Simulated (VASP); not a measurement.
# GW on CuI (Marshite): a test of the settings, part 2 of 2

How far does the GW correction to the gap of CuI (Marshite) depend on the settings? The starting structure is a measured crystal structure from the Crystallography Open Database. Cell and atoms stay as given.

VASP 6.6.1.

Results so far: G0W0 (response cutoff 100 eV, 3×3×3 mesh) 2.16 eV; G0W0 (response cutoff 160 eV, 3×3×3 mesh) 2.05 eV; G0W0 (response cutoff 240 eV, 3×3×3 mesh) 2.02 eV.

The database entry behind the starting cell differs from later determinations by our own check (about 0.15 % long (mineral sample)), so it need not match the best structure at ambient conditions.

## (5) GW0 with iterated eigenvalues (response cutoff 160 eV, 3×3×3 mesh)

Level of this step: evGW0 on LDA; plane waves and PAW (I_GW, Cu_GW) (VASP).

It reads the orbitals and their derivatives (WAVECAR and WAVEDER) of a run with the empty bands, which follows a ground-state run; neither is shown.

Contents of INCAR:

```
SYSTEM = CuI
PREC = Accurate
ENCUT = 440
ISMEAR = 0
SIGMA = 0.01
LREAL = .FALSE.
GGA = CA
NBANDS = 260
ALGO = EVGW0
NELMGW = 4
ENCUTGW = 160
NOMEGA = 40
PRECFOCK = Fast
NBANDSGW = 20
LWAVE = .FALSE.
LCHARG = .FALSE.
```

Contents of POSCAR:

```
CuI
1.0
    0.0000000000      3.0315000000      3.0315000000
    3.0315000000      0.0000000000      3.0315000000
    3.0315000000      3.0315000000      0.0000000000
I Cu
1 1
Direct
    0.0000000000      0.0000000000      0.0000000000
    0.7500000000      0.7500000000      0.7500000000
```

Contents of KPOINTS:

```
Automatic mesh
0
Gamma
3 3 3
0 0 0
```

Potentials, in the order of the species: I_GW and Cu_GW (LDA family, release 64).

The run is started by

```console
mpirun -np 4 vasp_std
```

What it wrote:

```text
[banner, memory and clock lines left out]
running    4 mpi-ranks, on    1 nodes
[...]
[... a notice as in an earlier step ...]

 LDA part: xc-table for (Slater(with rela. corr.)+CA(PZ))
 , standard interpolation
 found WAVECAR, reading the header
 POSCAR, INCAR and KPOINTS ok, starting setup
[...]
reading WAVECAR
 the WAVECAR file was read successfully
 initial charge from wavefunction
 available memory per node:    105.12 GB, setting MAXMEM to    107647

 The Fermi energy was updated, please check that it is located mid-gap
 values below the HOMO (VB) or above the LUMO (CB) will cause erroneous energies
 E-fermi :   4.1989

 calculate exact exchange contribution
 the WAVEDER file was read successfully
energies w=
    0.000    0.000    0.413    0.000    0.824    0.000    1.230    0.000
    1.629    0.000    2.021    0.000    2.404    0.000    2.778    0.000
    3.143    0.000    3.502    0.000    3.854    0.000    4.201    0.000
[...]
calculate QP shifts <psi_nk| G(iteration)W_0 |psi_nk>: iteration 3
 allocating  10 responsefunctions rank=   260
 shmem allocating  40 responsefunctions rank=   260
 response function shared by NCSHMEM nodes    1
 Doing           10  frequencies on each core in blocks of           40
NQ=   1    0.0000    0.0000    0.0000,
|.........|.........|.........|.........|.........|.........|.........|.........
 performed        163000 updates of chi_q(r,r)
 total number of BLAS operations         87.79 Gflops
NQ=   2    0.3333    0.0000    0.0000,
|.........|.........|.........|.........|.........|.........|.........|.........
 performed        461000 updates of chi_q(r,r)
 total number of BLAS operations        244.44 Gflops
NQ=   3    0.3333    0.3333    0.0000,
|.........|.........|.........|.........|.........|.........|.........|.........
 performed        770000 updates of chi_q(r,r)
 total number of BLAS operations        394.12 Gflops
NQ=   4   -0.3333    0.3333    0.0000,
|.........|.........|.........|.........|.........|.........|.........|.........
 performed       1151000 updates of chi_q(r,r)
 total number of BLAS operations        594.39 Gflops
 resolving degeneracies of screened two electron integrals

 calculate QP shifts <psi_nk| G(iteration)W_0 |psi_nk>: iteration 4
 entering main loop
```

The job ended after 38 s (4 MPI ranks of Intel Xeon 6975P-C (Granite Rapids), shared host; peak memory 0.84 GiB; 2.5 min of CPU time).

Parts of OUTCAR (step 5):

```text
 QP shifts <psi_nk| G(iteration)W_0 |psi_nk>: iteration 2
 k-point   1 :       0.0000    0.0000    0.0000
  band No. old QP-enery  QP-energies   sigma(KS)   T+V_ion+V_H  V^pw_x(r,r')   Z            occupation Imag(sigma)
    ...
      6       1.2635       1.0798     -19.8991      20.8681     -28.2687       0.6238       2.0000       0.0324
      7       3.1806       3.0396     -17.7305      20.7095     -22.7807       0.6995       2.0000      -0.0459
      8       3.1806       3.0396     -17.7305      20.7095     -22.7807       0.6995       2.0000      -0.0459
      9       3.1806       3.0396     -17.7305      20.7095     -22.7807       0.6995       2.0000      -0.0459
     10       5.2304       5.3102      -9.1242      14.4590      -4.7450       0.7647       0.0000      -0.2697
     11       8.9118       8.9731      -9.2119      18.2048      -4.6850       0.7564       0.0000      -0.2135
     12       8.9118       8.9731      -9.2119      18.2048      -4.6850       0.7564       0.0000      -0.2135
     13       8.9118       8.9731      -9.2119      18.2048      -4.6850       0.7564       0.0000      -0.2135
    ...

 QP shifts <psi_nk| G(iteration)W_0 |psi_nk>: iteration 3
 k-point   1 :       0.0000    0.0000    0.0000
  band No. old QP-enery  QP-energies   sigma(KS)   T+V_ion+V_H  V^pw_x(r,r')   Z            occupation Imag(sigma)
    ...
      6       1.0798       1.0148     -19.8926      20.8681     -28.2687       0.6230       2.0000       0.0302
      7       3.0396       2.9979     -17.7293      20.7095     -22.7807       0.7007       2.0000      -0.0480
      8       3.0396       2.9979     -17.7293      20.7095     -22.7807       0.7007       2.0000      -0.0480
      9       3.0396       2.9979     -17.7293      20.7095     -22.7807       0.7007       2.0000      -0.0480
     10       5.3102       5.3211      -9.1345      14.4590      -4.7450       0.7651       0.0000      -0.2695
     11       8.9731       8.9830      -9.2187      18.2048      -4.6850       0.7567       0.0000      -0.2140
     12       8.9731       8.9830      -9.2187      18.2048      -4.6850       0.7567       0.0000      -0.2140
     13       8.9731       8.9830      -9.2187      18.2048      -4.6850       0.7567       0.0000      -0.2140
    ...

 QP shifts <psi_nk| G(iteration)W_0 |psi_nk>: iteration 4
 k-point   1 :       0.0000    0.0000    0.0000
  band No. old QP-enery  QP-energies   sigma(KS)   T+V_ion+V_H  V^pw_x(r,r')   Z            occupation Imag(sigma)
    ...
      6       1.0148       0.9923     -19.8894      20.8681     -28.2687       0.6231       2.0000       0.0296
      7       2.9979       2.9849     -17.7301      20.7095     -22.7807       0.7008       2.0000      -0.0487
      8       2.9979       2.9849     -17.7301      20.7095     -22.7807       0.7008       2.0000      -0.0487
      9       2.9979       2.9849     -17.7301      20.7095     -22.7807       0.7008       2.0000      -0.0487
     10       5.3211       5.3222      -9.1365      14.4590      -4.7450       0.7650       0.0000      -0.2696
     11       8.9830       8.9841      -9.2203      18.2048      -4.6850       0.7567       0.0000      -0.2141
     12       8.9830       8.9841      -9.2203      18.2048      -4.6850       0.7567       0.0000      -0.2141
     13       8.9830       8.9841      -9.2203      18.2048      -4.6850       0.7567       0.0000      -0.2141
    ...

[... 3 parts as in an earlier step ...]

[... 1 further part left out ...]
[key lines of the parts left out:]
E-fermi :   4.1989
```

GW0 with iterated eigenvalues (response cutoff 160 eV, 3×3×3 mesh): the quasiparticle gap on this mesh is 2.337 eV, +1.387 eV from the LDA gap on the same points, with 260 bands.

## (6) G0W0 (response cutoff 100 eV, 4×4×4 mesh)

It reads the orbitals and their derivatives (WAVECAR and WAVEDER) of a run with the empty bands, which follows a ground-state run; neither is shown.

INCAR, as its differences from that of step 5:

```diff
@@ -7,6 +7,6 @@
 GGA = CA
-NBANDS = 260
+NBANDS = 128
 ALGO = EVGW0
-NELMGW = 4
-ENCUTGW = 160
+NELMGW = 1
+ENCUTGW = 100
 NOMEGA = 40
```

POSCAR is that of step 5.

Contents of KPOINTS:

```
Automatic mesh
0
Gamma
4 4 4
0 0 0
```

The run is started by

```console
mpirun -np 4 vasp_std
```

What it wrote:

```text
[banner, memory and clock lines left out]
running    4 mpi-ranks, on    1 nodes
[...]
[... a notice as in an earlier step ...]

 LDA part: xc-table for (Slater(with rela. corr.)+CA(PZ))
 , standard interpolation
 found WAVECAR, reading the header
 POSCAR, INCAR and KPOINTS ok, starting setup
[...]
reading WAVECAR
 the WAVECAR file was read successfully
 initial charge from wavefunction
 available memory per node:    105.48 GB, setting MAXMEM to    108008

 The Fermi energy was updated, please check that it is located mid-gap
 values below the HOMO (VB) or above the LUMO (CB) will cause erroneous energies
 E-fermi :   4.1804

 calculate exact exchange contribution
 the WAVEDER file was read successfully
energies w=
    0.000    0.000    0.412    0.000    0.821    0.000    1.225    0.000
    1.623    0.000    2.013    0.000    2.395    0.000    2.768    0.000
    3.132    0.000    3.489    0.000    3.840    0.000    4.186    0.000
[...]
total number of BLAS operations        103.84 Gflops
NQ=   4    0.2500    0.2500    0.0000,
|.........|.........|.........|.........|.........|.........|.........|.........
 performed       1100000 updates of chi_q(r,r)
 total number of BLAS operations        149.33 Gflops
NQ=   5    0.5000    0.2500    0.0000,
|.........|.........|.........|.........|.........|.........|.........|.........
 performed       1534000 updates of chi_q(r,r)
 total number of BLAS operations        202.72 Gflops
NQ=   6   -0.2500    0.2500    0.0000,
|.........|.........|.........|.........|.........|.........|.........|.........
 performed       1927000 updates of chi_q(r,r)
 total number of BLAS operations        251.85 Gflops
NQ=   7    0.5000    0.5000    0.0000,
|.........|.........|.........|.........|.........|.........|.........|.........
 performed       2176000 updates of chi_q(r,r)
 total number of BLAS operations        278.74 Gflops
NQ=   8   -0.2500    0.5000    0.2500,
|.........|.........|.........|.........|.........|.........|.........|.........
 performed       2487000 updates of chi_q(r,r)
 total number of BLAS operations        312.23 Gflops
 resolving degeneracies of screened two electron integrals

 calculate QP shifts <psi_nk| G(iteration)W_0 |psi_nk>: iteration 1
 entering main loop
```

The job ended after 30 s (4 MPI ranks; peak memory 0.78 GiB; 1.9 min of CPU time).

From OUTCAR (step 6):

```text
 QP shifts <psi_nk| G(iteration)W_0 |psi_nk>: iteration 1
 for sc-GW calculations column KS-energies equals QP-energies in previous step
 and V_xc(KS)=  KS-energies - (<T + V_ion + V_H > + <T+V_H+V_ion>^1  + <V_x>^1)
 k-point   1 :       0.0000    0.0000    0.0000
  band No.  KS-energies  QP-energies   sigma(KS)   V_xc(KS)     V^pw_x(r,r')   Z            occupation Imag(sigma)
    ...
      6       1.7794       1.1508     -20.0848     -19.0930     -28.3331       0.6337       2.0000       0.3149
      7       3.7016       3.1544     -17.8055     -17.0295     -22.7414       0.7051       2.0000       0.2031
      8       3.7016       3.1544     -17.8055     -17.0295     -22.7414       0.7051       2.0000       0.2031
      9       3.7016       3.1544     -17.8055     -17.0295     -22.7414       0.7051       2.0000       0.2031
     10       4.6592       5.4116      -8.8245      -9.7904      -4.9852       0.7790       0.0000      -0.0733
     11       8.5679       9.0658      -8.9837      -9.6355      -4.7703       0.7639       0.0000      -0.1228
     12       8.5679       9.0658      -8.9837      -9.6355      -4.7703       0.7639       0.0000      -0.1228
     13       8.5679       9.0658      -8.9837      -9.6355      -4.7703       0.7639       0.0000      -0.1228
    ...

[... 1 part as in an earlier step ...]

[... 2 further parts left out ...]
[key lines of the parts left out:]
E-fermi :   4.1804
```

G0W0 (response cutoff 100 eV, 4×4×4 mesh): the quasiparticle gap on this mesh is 2.257 eV, +1.300 eV from the LDA gap on the same points, with 128 bands.

## (7) G0W0 (response cutoff 100 eV, 3×3×3 mesh, 7 empty bands)

It reads the orbitals and their derivatives (WAVECAR and WAVEDER) of a run with the empty bands, which follows a ground-state run; neither is shown.

INCAR, as its differences from that of step 6:

```diff
@@ -7,3 +7,3 @@
 GGA = CA
-NBANDS = 128
+NBANDS = 16
 ALGO = EVGW0
@@ -13,3 +13,3 @@
 PRECFOCK = Fast
-NBANDSGW = 20
+NBANDSGW = 16
 LWAVE = .FALSE.
```

POSCAR is that of step 6.

Contents of KPOINTS:

```
Automatic mesh
0
Gamma
3 3 3
0 0 0
```

The run is started by

```console
mpirun -np 4 vasp_std
```

What it wrote:

```text
[banner, memory and clock lines left out]
running    4 mpi-ranks, on    1 nodes
[...]
[... a notice as in an earlier step ...]

 LDA part: xc-table for (Slater(with rela. corr.)+CA(PZ))
 , standard interpolation
 found WAVECAR, reading the header
 POSCAR, INCAR and KPOINTS ok, starting setup
[...]
reading WAVECAR
 the WAVECAR file was read successfully
 initial charge from wavefunction
 available memory per node:    104.58 GB, setting MAXMEM to    107089

 The Fermi energy was updated, please check that it is located mid-gap
 values below the HOMO (VB) or above the LUMO (CB) will cause erroneous energies
 E-fermi :   4.1989

 calculate exact exchange contribution
 the WAVEDER file was read successfully
energies w=
    0.000    0.000    0.398    0.000    0.794    0.000    1.185    0.000
    1.570    0.000    1.947    0.000    2.316    0.000    2.676    0.000
    3.029    0.000    3.374    0.000    3.713    0.000    4.048    0.000
[...]
min. memory requirement per mpi rank     73.1 MB, per node    292.5 MB

 allocating  10 responsefunctions rank=   140
 shmem allocating  40 responsefunctions rank=   140
 response function shared by NCSHMEM nodes    1
 Doing           10  frequencies on each core in blocks of           40
NQ=   1    0.0000    0.0000    0.0000,
|.........|.........|.........|.........|.........|.........|.........|.........
 performed          5000 updates of chi_q(r,r)
 total number of BLAS operations          0.82 Gflops
NQ=   2    0.3333    0.0000    0.0000,
|.........|.........|.........|.........|.........|.........|.........|.........
 performed         17000 updates of chi_q(r,r)
 total number of BLAS operations          2.66 Gflops
NQ=   3    0.3333    0.3333    0.0000,
|.........|.........|.........|.........|.........|.........|.........|.........
 performed         29000 updates of chi_q(r,r)
 total number of BLAS operations          4.34 Gflops
NQ=   4   -0.3333    0.3333    0.0000,
|.........|.........|.........|.........|.........|.........|.........|.........
 performed         45000 updates of chi_q(r,r)
 total number of BLAS operations          6.27 Gflops
 resolving degeneracies of screened two electron integrals

 calculate QP shifts <psi_nk| G(iteration)W_0 |psi_nk>: iteration 1
 entering main loop
```

Elapsed: 2.8 s, on 4 MPI ranks; peak memory 0.52 GiB; 8.3 s of CPU time.

OUTCAR, selected parts (step 7):

```text
 QP shifts <psi_nk| G(iteration)W_0 |psi_nk>: iteration 1
 for sc-GW calculations column KS-energies equals QP-energies in previous step
 and V_xc(KS)=  KS-energies - (<T + V_ion + V_H > + <T+V_H+V_ion>^1  + <V_x>^1)
 k-point   1 :       0.0000    0.0000    0.0000
  band No.  KS-energies  QP-energies   sigma(KS)   V_xc(KS)     V^pw_x(r,r')   Z            occupation Imag(sigma)
    ...
      6       1.7769       1.4415     -19.6682     -19.0912     -28.2687       0.5813       2.0000       0.3592
      7       3.7236       3.6729     -17.0601     -16.9858     -22.7807       0.6840       2.0000       0.2110
      8       3.7236       3.6729     -17.0601     -16.9858     -22.7807       0.6840       2.0000       0.2110
      9       3.7236       3.6729     -17.0601     -16.9858     -22.7807       0.6840       2.0000       0.2110
     10       4.6741       6.4190      -7.5828      -9.7848      -4.7450       0.7924       0.0000      -0.1115
     11       8.5776      10.3377      -7.3593      -9.6272      -4.6850       0.7761       0.0000      -0.1579
     12       8.5776      10.3377      -7.3593      -9.6272      -4.6850       0.7761       0.0000      -0.1579
     13       8.5776      10.3377      -7.3593      -9.6272      -4.6850       0.7761       0.0000      -0.1579
    ...

[... 1 part as in an earlier step ...]

[... 2 further parts left out ...]
[key lines of the parts left out:]
E-fermi :   4.1989
```

G0W0 (response cutoff 100 eV, 3×3×3 mesh, 7 empty bands): the quasiparticle gap on this mesh is 2.746 eV, +1.796 eV from the LDA gap on the same points, with 16 bands.

## (8) All runs side by side

| run | LDA gap on the mesh (eV) | GW gap (eV) | correction (eV) | bands |
| --- | --- | --- | --- | --- |
| G0W0 (response cutoff 100 eV, 3×3×3 mesh) | 0.951 | 2.164 | 1.214 | 128 |
| G0W0 (response cutoff 160 eV, 3×3×3 mesh) | 0.951 | 2.05 | 1.099 | 260 |
| G0W0 (response cutoff 240 eV, 3×3×3 mesh) | 0.951 | 2.018 | 1.067 | 472 |
| GW0 with iterated eigenvalues (response cutoff 160 eV, 3×3×3 mesh) | 0.951 | 2.337 | 1.387 | 260 |
| G0W0 (response cutoff 100 eV, 4×4×4 mesh) | 0.958 | 2.257 | 1.3 | 128 |
| G0W0 (response cutoff 100 eV, 3×3×3 mesh, 7 empty bands) | 0.951 | 2.746 | 1.796 | 16 |

## (9) What came out

* gap, G0W0 (response cutoff 100 eV, 3×3×3 mesh): 2.164 eV
* gap, G0W0 (response cutoff 160 eV, 3×3×3 mesh): 2.050 eV
* gap, G0W0 (response cutoff 240 eV, 3×3×3 mesh): 2.018 eV
* gap, GW0 with iterated eigenvalues (response cutoff 160 eV, 3×3×3 mesh): 2.337 eV
* gap, G0W0 (response cutoff 100 eV, 4×4×4 mesh): 2.257 eV
* gap, G0W0 (response cutoff 100 eV, 3×3×3 mesh, 7 empty bands): 2.746 eV

What this shows: The correction to the LDA gap of CuI (Marshite) is +1.214 eV at a response cutoff of 100 eV, +1.099 eV at a response cutoff of 160 eV, +1.067 eV at a response cutoff of 240 eV. The number of bands rises with the cutoff. On a 4×4×4 mesh in place of 3×3×3 the correction is +1.300 eV against +1.214 eV. The gap is read at the same k-points on both, so the correction itself hangs on the mesh. Iterating the eigenvalues in G raises the gap by +0.287 eV. With 7 empty bands alone, a slip made on purpose, the correction is +1.796 eV against +1.214 eV. Errors of the two band edges can cancel in a gap, so a value close to the better runs would prove nothing. Spin-orbit coupling is left out, which with elements this heavy can change the gap by tenths of an eV or more. From a response cutoff of 160 to 240 eV the correction still moves by -0.032 eV, so cutoff and bands aren't shown to be converged. The LDA gap along the bands, from another run on this structure, is 0.991 eV. On the 3×3×3 mesh it is 0.951 eV, lower, since the two runs differ in mesh, cutoff and data sets. On the 4×4×4 mesh it is 0.958 eV, lower, since the two runs differ in mesh, cutoff and data sets. Further runs on this material are not shown.

## Correction: the frequency grid was too coarse

The main run discussed here is from an earlier part, so its input isn't shown above.

The frequency grid of the run of G0W0 on LDA for CuI with 128 bands and a gap of 2.164 eV drew no warning, which doesn't mean that it is fine enough. NOMEGA = 40 has to cover frequencies up to 210 eV, and near 10 eV its points are 0.62 eV apart. A coarse grid also brings a wide broadening, because the default CSHIFT goes as OMEGAMAX/NOMEGA, and that shifts the quasiparticle levels.

The rerun takes more frequencies, sets the end of the grid's dense part (OMEGAMAX), and fixes CSHIFT so that grid and broadening can be tested one at a time. After a fresh ground state and empty bands, the GW step runs with these changes:

```diff
-NOMEGA = 40
+NOMEGA = 384
+MAXMEM = 1400
+OMEGAMAX = 30
+CSHIFT = 0.2
```

MAXMEM only caps each rank's memory. Started by `mpirun -np 4 vasp_std`, it gives these band edges in OUTCAR:

```text
 k-point   1 :       0.0000    0.0000    0.0000
  band No.  KS-energies  QP-energies   sigma(KS)   V_xc(KS)     V^pw_x(r,r')   Z            occupation Imag(sigma)
    ...
      9       3.7236       3.2895     -17.6188     -16.9858     -22.7807       0.6859       2.0000       0.0759
     10       4.6741       5.3403      -8.8862      -9.7848      -4.7450       0.7413       0.0000      -0.0610
```

All runs of the test:

| run | NOMEGA | OMEGAMAX (eV) | CSHIFT (eV) | spacing near 10 eV (eV) | gap (eV) | wall time |
| --- | --- | --- | --- | --- | --- | --- |
| first run | 40 | default | default | 0.62 | 2.164 | 5.2 s |
| the same again | 40 | default | default | 0.62 | 2.164 | 11 s |
| test | 192 | 30 | 0.4 | 0.30 | 2.123 | 16 s |
| test | 192 | 30 | 0.2 | 0.30 | 2.058 | 15 s |
| rerun | 384 | 30 | 0.2 | 0.15 | 2.051 | 20 s |
| test | 384 | 30 | 0.1 | 0.15 | 2.039 | 20 s |

Doubling the grid from 192 to 384 points moves the gap by 8 meV. Halving the broadening from 0.4 to 0.2 eV moves it by 65 meV, and halving it again by 11 meV. The rerun is thus converged in the frequency integration to about 0.04 eV. Differences are taken before rounding. The first run was on 4 MPI ranks of Intel Xeon 6975P-C (Granite Rapids), shared host. The new runs used another build of VASP 6.6.1, on 4 MPI ranks of AMD EPYC (Zen 3) in a virtual machine, shared host.

Each of these GW runs was repeated in this way:

| run | first gap (eV) | rerun (eV) | change (eV) | NOMEGA | last doubling (eV) | wall time, on various hosts |
| --- | --- | --- | --- | --- | --- | --- |
| G0W0 on LDA, 16 bands, ENCUTGW 100 eV, 3×3×3 mesh (step 7) | 2.746 | 2.597 | -0.149 | 40 → 384 | +0.003 | 2.8 s (4 ranks) → 12 s (4 ranks) |
| G0W0 on LDA, 128 bands, ENCUTGW 100 eV, 3×3×3 mesh | 2.164 | 2.051 | -0.114 | 40 → 384 | -0.008 | 5.2 s (4 ranks) → 20 s (4 ranks) |
| G0W0 on LDA, 260 bands, ENCUTGW 160 eV, 3×3×3 mesh | 2.050 | 1.942 | -0.108 | 40 → 384 | 0.000 | 11 s (4 ranks) → 40 s (4 ranks) |
| evGW0 on LDA, 260 bands, ENCUTGW 160 eV, 3×3×3 mesh (step 5) | 2.337 | 2.234 | -0.104 | 40 → 384 | +0.003 | 38 s (4 ranks) → 2.6 min (5 ranks) |
| G0W0 on LDA, 472 bands, ENCUTGW 240 eV, 3×3×3 mesh | 2.018 | 1.914 | -0.104 | 40 → 384 | +0.001 | 31 s (4 ranks) → 2.3 min (8 ranks) |
| G0W0 on LDA, 128 bands, ENCUTGW 100 eV, 4×4×4 mesh (step 6) | 2.257 | 2.176 | -0.081 | 40 → 384 | 0.000 | 30 s (4 ranks) → 52 s (8 ranks) |

The coarse grids put every gap too high, by 0.08 to 0.15 eV. The reruns' values replace them. The error isn't the same in every run: differences between these gaps change by up to 0.07 eV, so comparisons between the runs should be read from the reruns too. Any other number above that rests on the quasiparticle levels is still that of the coarse grid. The reruns keep the bands, response cutoff and k mesh of the first, so they say nothing about convergence in those.

[Lines on the potential files, build, host, timing and source positions are cut from VASP's logs without a mark.]

[Logs are printed without paths, hosts, clocks, repeated set-up lines and the standing remarks that a program may print on its own settings, such as how far it seeks lower states.]

[Hosts, paths, dates, database ids (printed as entryN), source tags and the programs' standing remarks are cut or masked in the printed files.]
